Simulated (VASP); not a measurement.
SiC: G0W0 quasiparticle levels with PBE

Crystal: SiC.

```xyz
2
Lattice="0.0000 2.1790 2.1790 2.1790 0.0000 2.1790 2.1790 2.1790 0.0000" Properties=species:S:1:pos:R:3 pbc="T T T"
Si    0.0000    0.0000    0.0000
C     1.0895    1.0895    1.0895
```

```yaml
Program: VASP 6.6.1
Task: G0W0 quasiparticle levels
Functional: PBE
Potentials_or_basis: VASP PAW PBE potentials, release 64 (Si_GW, C_GW)
Cutoff: 500 eV
k_mesh: 2 × 2 × 2
Occupations: gaussian, width 0.01 eV
Spin: no spin polarisation
Dipole_correction: no
GW_scheme: G0W0
GW_iterations: 1
Cutoff_of_the_response_function: 180
Frequency_points: 48
Empty_bands: 204
Further_INCAR_settings: ALGO = EVGW0; EDIFF = 1e-08; NBANDS = 208
```

- Band gap on the k mesh, mean-field level: 0.94 eV, indirect (least direct gap 4.30 eV)
- Quasiparticle gap: 1.54 eV
- Least direct quasiparticle gap: 5.09 eV

Mean-field levels at points of the mesh, in eV from the valence-band top:
```tsv
k point	band 2	band 3	band 4	band 5	band 6	band 7
(0.00, 0.00, 0.00)	0.00	0.00	0.00	6.16	6.84	6.84
(0.50, 0.00, 0.00)	-8.85	-1.11	-1.11	5.15	6.76	6.76
(0.50, 0.50, 0.00)	-8.10	-3.36	-3.36	0.94	3.91	13.82
```

Wall time 24 s on 1 thread of Intel Xeon 8259CL, with other jobs on the host, peak memory 0.16 GiB.

Caveat: the k points lie up to 1.25 Å⁻¹ apart; screening cutoff and mesh are small and nothing is extrapolated, so the quasiparticle values aren't converged. A k mesh can miss the band edges.

A closer look at the VASP input:

The output of the VASP run above holds a warning:

```
Automatic setting of frequency mesh for GW failed. Frequency mesh
properly not suitable for determining QP energies. Consider
increasing number of kpoints.
```

The frequency grid, with NOMEGA = 48 and OMEGAMAX left to VASP, is too coarse for a Kohn–Sham gap of 0.94 eV. The warning speaks of k-points, but it appears when OMEGAMAX/NOMEGA is more than about half the Kohn–Sham gap, and a denser frequency grid ends it on the same k mesh.

The run was repeated with these lines in the INCAR, and nothing else changed:

```
NOMEGA = 96
OMEGAMAX = 30
```

The warning no longer appears. A third run, with NOMEGA = 192, tests whether that is enough.

|  | first run | second run | third run |
| --- | --- | --- | --- |
| quasiparticle gap (eV) | 1.54 | 1.53 | 1.59 |
| least direct quasiparticle gap (eV) | 5.09 | 5.10 | 5.11 |

The gap is not yet settled: the two finer grids differ by 0.06 eV. VASP's default broadening (CSHIFT) shrinks with the grid's spacing, so finer grids also sharpen the poles, and the three values, 1.53 to 1.59 eV, show the uncertainty from this source. The k mesh, the bands and the response cutoff are unchanged, so this says nothing about their convergence.

All runs used VASP 6.6.1, the later ones in a build with local bug fixes that don't change this comparison. The second took 13 s on one core of an Intel Xeon Platinum 8375C, on a shared host.

Command line:

```sh
cat potpaw_PBE.64/Si_GW/POTCAR potpaw_PBE.64/C_GW/POTCAR > POTCAR
cp INCAR.step1 INCAR
mpirun -np 1 vasp_std > vasp.out
cp INCAR.step2 INCAR
mpirun -np 1 vasp_std > vasp.out
cp INCAR.step3 INCAR
mpirun -np 1 vasp_std > vasp.out
```
